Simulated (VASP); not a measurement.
# ZrC with r2SCAN + rVV10: from relaxation to properties, part 7 of 7

Wanted: the relaxed cell of ZrC and its properties. The start is a cell from a database of measured crystal structures.

VASP 6.6.1; r2SCAN with rVV10; plane waves and PAW (Zr_sv, C).

So far. Step 15 (Fit for r2SCAN + rVV10): The fitted volume lies +0.01 % from the relaxed one. Step 16 (Zone-centre phonons (r2SCAN + rVV10)): The three acoustic modes lie within 0.1 cm⁻¹ of zero, and all others are real. By the characters of their eigenvectors the optical modes sort into (cm⁻¹) infrared active: T1u 416. The relaxed cell has a = 4.706 Å (conventional setting).

The database entry behind the starting cell differs from later determinations by our own check (an axis about 0.7 % long against later determinations), so it need not match the best structure at ambient conditions.

## 17. Optical spectrum (r2SCAN + rVV10)

LOPTICS sums transitions from filled to empty bands. NBANDS is raised for it.

File INCAR:

```
SYSTEM = ZrC
PREC = Accurate
ENCUT = 520
EDIFF = 1E-06
NELM = 100
ISMEAR = 0
SIGMA = 0.05
LREAL = .FALSE.
ALGO = Normal
METAGGA = R2SCAN
LUSE_VDW = .TRUE.
IVDW_NL = 2
BPARAM = 11.95
CPARAM = 0.0093
LASPH = .TRUE.
NBANDS = 24
LORBIT = 11
LWAVE = .FALSE.
LCHARG = .FALSE.
KPAR = 2
LOPTICS = .TRUE.
NEDOS = 1500
CSHIFT = 0.1
```

File POSCAR:

```
ZrC
1.0
    0.0000000000      2.3531333635      2.3531333635
    2.3531333635      0.0000000000      2.3531333635
    2.3531333635      2.3531333635      0.0000000000
Zr C
1 1
Direct
    0.5000000000      0.5000000000      0.5000000000
    0.0000000000      0.0000000000      0.0000000000
```

File KPOINTS:

```
Automatic mesh
0
Gamma
14 14 14
0 0 0
```

Potentials, in the order of the species: Zr_sv and C (PBE family, release 64).

Run with:

```bash
$ mpirun -np 2 vasp_std
```

The program printed:

```text
[... set-up lines as in an earlier step ...]
 entering main loop
       N       E                     dE             d eps       ncg     rms          rms(c)
Total rVV10 correction in eV:      0.2325529    16.0595469
Total rVV10 correction in eV:      0.2325529    16.0595469
DAV:   1     0.928211879105E+02    0.92821E+02   -0.77869E+03  4992   0.691E+02
DAV:   2    -0.372637848364E+02   -0.13008E+03   -0.12077E+03  6160   0.218E+02
DAV:   3    -0.439081880815E+02   -0.66444E+01   -0.63966E+01  7872   0.394E+01
DAV:   4    -0.441045069625E+02   -0.19632E+00   -0.19623E+00  5408   0.509E+00
DAV:   5    -0.441069823867E+02   -0.24754E-02   -0.24754E-02  6304   0.504E-01    0.216E+01
Total rVV10 correction in eV:      0.2394985    16.0595469
Total rVV10 correction in eV:      0.2394985    16.0595469
DAV:   6    -0.343333635325E+02    0.97736E+01   -0.32286E+00  7304   0.154E+01    0.616E+00
Total rVV10 correction in eV:      0.2359674    16.0595469
Total rVV10 correction in eV:      0.2359674    16.0595469
DAV:   7    -0.344668756368E+02   -0.13351E+00   -0.33960E-01  5304   0.292E+00    0.411E+00
Total rVV10 correction in eV:      0.2336561    16.0595469
Total rVV10 correction in eV:      0.2336561    16.0595469
DAV:   8    -0.344909341659E+02   -0.24059E-01   -0.61189E-02  6944   0.183E+00    0.157E+00
Total rVV10 correction in eV:      0.2345908    16.0595469
Total rVV10 correction in eV:      0.2345908    16.0595469
DAV:   9    -0.344875755399E+02    0.33586E-02   -0.57821E-03  5536   0.627E-01    0.239E-01
Total rVV10 correction in eV:      0.2352756    16.0595469
Total rVV10 correction in eV:      0.2352756    16.0595469
DAV:  10    -0.344887349634E+02   -0.11594E-02   -0.13316E-03  5680   0.246E-01    0.410E-02
Total rVV10 correction in eV:      0.2352711    16.0595469
Total rVV10 correction in eV:      0.2352711    16.0595469
DAV:  11    -0.344887104798E+02    0.24484E-04   -0.15783E-05  6464   0.372E-02    0.193E-02
Total rVV10 correction in eV:      0.2353049    16.0595469
Total rVV10 correction in eV:      0.2353049    16.0595469
DAV:  12    -0.344887073236E+02    0.31563E-05   -0.87154E-06  6528   0.213E-02    0.914E-03
Total rVV10 correction in eV:      0.2353103    16.0595469
Total rVV10 correction in eV:      0.2353103    16.0595469
DAV:  13    -0.344887079808E+02   -0.65727E-06   -0.52377E-07  3816   0.509E-03
Total rVV10 correction in eV:      0.2353114    16.0595469
Total rVV10 correction in eV:      0.2353114    16.0595469
Total rVV10 correction in eV:      0.2353113    16.0595469
Total rVV10 correction in eV:      0.2353113    16.0595469
   1 F= -.34488708E+02 E0= -.34488483E+02  d E =-.450445E-03
 optical routines
 imaginary and real dielectric function
 direction            1
 direction            2
 direction            3
```

Elapsed: 2.8 min, on 2 MPI ranks of AMD EPYC 7R43, shared host; peak memory 0.53 GiB.

OUTCAR, selected parts (step 17):

```text
   k-points           NKPTS =    104   k-points in BZ     NKDIM =    104   number of bands    NBANDS=     24

   NELECT =      16.0000    total number of electrons

 E-fermi :   9.6289

 k-point     1 :       0.0000    0.0000    0.0000
  band No.  band energies     occupation
      1     -40.2150      2.00000
      2     -17.2220      2.00000
      3     -17.2220      2.00000
      4     -17.2220      2.00000
      5      -2.4358      2.00000
      6      10.5189      0.00000
      7      10.5189      0.00000
      8      10.5189      0.00000
      9      10.9039      0.00000
     10      10.9039      0.00000
    ...

  Total       -0.0084002     -0.0084002     -0.0084002      0.0000000      0.0000000      0.0000000
  in kB       -0.5164516     -0.5164516     -0.5164516      0.0000000      0.0000000      0.0000000
  external PRESSURE =      -0.5164516 kB  Pullay stress =       0.0000000 kB

 POSITION                                       TOTAL-FORCE (eV/Angst)
 -----------------------------------------------------------------------------------
      2.35313      2.35313      2.35313         0.000000     -0.000000     -0.000000
      0.00000      0.00000      0.00000         0.000000      0.000000      0.000000
 -----------------------------------------------------------------------------------
    total drift:                                0.000000      0.000000      0.000000

  FREE ENERGIE OF THE ION-ELECTRON SYSTEM (eV)
  ---------------------------------------------------
  free  energy   TOTEN  =       -34.4887079808 eV

  energy  without entropy=      -34.4882575358  energy(sigma->0) =      -34.48848276

 plasma frequency squared (from intraband transitions) (eV^2)
  --------------------------------------------------------------------------------------
      12.151       0.000       0.000
       0.000      12.151       0.000
       0.000       0.000      12.151

[... 8 parts as in an earlier step ...]

[... 8 further parts left out ...]
```

These are independent-particle spectra without excitons or local fields, and fine structure depends on the mesh and on CSHIFT. The intraband (Drude) part is not in this spectrum.

Numbers from this step:

```yaml
scf_cycles: 13
bands: 24
free_energy_toten: -34.49 eV
energy_at_zero_smearing: -34.49 eV
fermi_energy: 9.629 eV
pressure: -0.05165 GPa
```

The imaginary dielectric function, xx has structure finer than the step of the table below, so its rows give means over 1 eV, whole bins alone (the curve runs from 0 to 24.9 eV). Peaks (eV: height): 0.4: 72.0, 1.4: 25.5.

The imaginary dielectric function, xx by photon energy; means over each step:

photon energy (eV), imaginary dielectric function, xx and a bar:
```
        1       27.0 ##############################
        2       13.9 ###############
        3       11.2 ############
        4       10.0 ###########
        5        9.1 ##########
        6        8.2 #########
        7        8.2 #########
        8        7.1 ########
        9        5.1 #####
       10        4.6 #####
       11        4.1 ####
       12        2.3 ##
       13        1.4 #
       14        1.5 #
       15        1.4 #
       16        1.2 #
       17        1.7 #
       18        1.2 #
       19        0.8 #
       20        0.5 
       21        0.4 
       22        0.4 
       23        0.4 
       24        0.4
```

Real dielectric function, xx against photon energy:

```
photon energy (eV)  real dielectric function, xx
               0.0                          70.7
               0.5                          20.8
               1.0                          8.63
               1.5                          3.74
               2.0                          6.10
               2.5                          6.92
               3.0                          4.41
               3.5                          3.65
               4.0                          4.86
               4.5                          2.52
               5.0                          3.08
               5.5                          1.98
               6.0                          1.26
               6.5                          1.59
               7.0                        -0.925
               7.5                        -0.339
               8.0                          1.53
               8.5                         -2.74
               9.0                        -0.704
               9.5                         -1.49
              10.0                         -1.12
              10.5                         -1.38
              11.0                         -2.20
              11.5                         -2.18
              12.0                         -2.09
              12.5                         -1.89
              13.0                        -0.967
              13.5                        -0.679
              14.0                        -0.644
              14.5                        -0.446
              15.0                        -0.502
              15.5                        -0.417
              16.0                        0.0287
              16.5                         0.262
              17.0                        -0.228
              17.5                        -0.577
              18.0                        -0.514
              18.5                        -0.418
              19.0                        -0.355
              19.5                        -0.282
              20.0                        -0.135
              20.5                        0.0167
              21.0                         0.149
              21.5                         0.298
              22.0                         0.377
              22.5                         0.364
              23.0                         0.509
              23.5                         0.572
              24.0                         0.659
              24.5                         0.806
```

## 18. What came out

* relaxed volume: 13.03 Å³/atom
* relaxed conventional cell a, b, c: 4.706, 4.706, 4.706 Å
* space group after relaxing, within 0.02 Å: Fm-3m (No. 225)
* band gap: none, a metal
* DOS at the Fermi level: 0.228 states/eV/cell
* bulk modulus from the fit: 231 GPa
* volume from the fit: 13.0 Å³/atom
* highest zone-centre mode: 416 cm⁻¹

With r2SCAN + rVV10, ZrC relaxes to 13.03 Å³/atom in space group Fm-3m (held by the symmetry of the run), comes out as a metal and has a bulk modulus of 231 GPa. Against the listed cell the volume lies -1.5 %. Bands along the symmetry lines (r2SCAN + rVV10): Of the bands kept, 4 cross the Fermi level on this path. Zone-centre phonons (r2SCAN + rVV10): The highest mode in this list at Γ, 415.8 cm⁻¹, is mostly motion of C (88 % of the kinetic energy). Spin-orbit coupling is left out; it would split some degenerate bands. Modes at Γ alone can't show that the crystal is stable at other wave vectors. No search among competing phases was made, and a listed structure need not be the one stable at ambient conditions. All values are for a static lattice at zero temperature.

[Lines on the potential files, build, host, timing and source positions are cut from VASP's logs without a mark.]

[Logs are printed without paths, hosts, clocks, repeated set-up lines and the standing remarks that a program may print on its own settings, such as how far it seeks lower states.]

[Hosts, paths, dates, database ids (printed as entryN), source tags and the programs' standing remarks are cut or masked in the printed files.]

[A measured line is paired with the nearest computed mode of its activity, which favours agreement.]
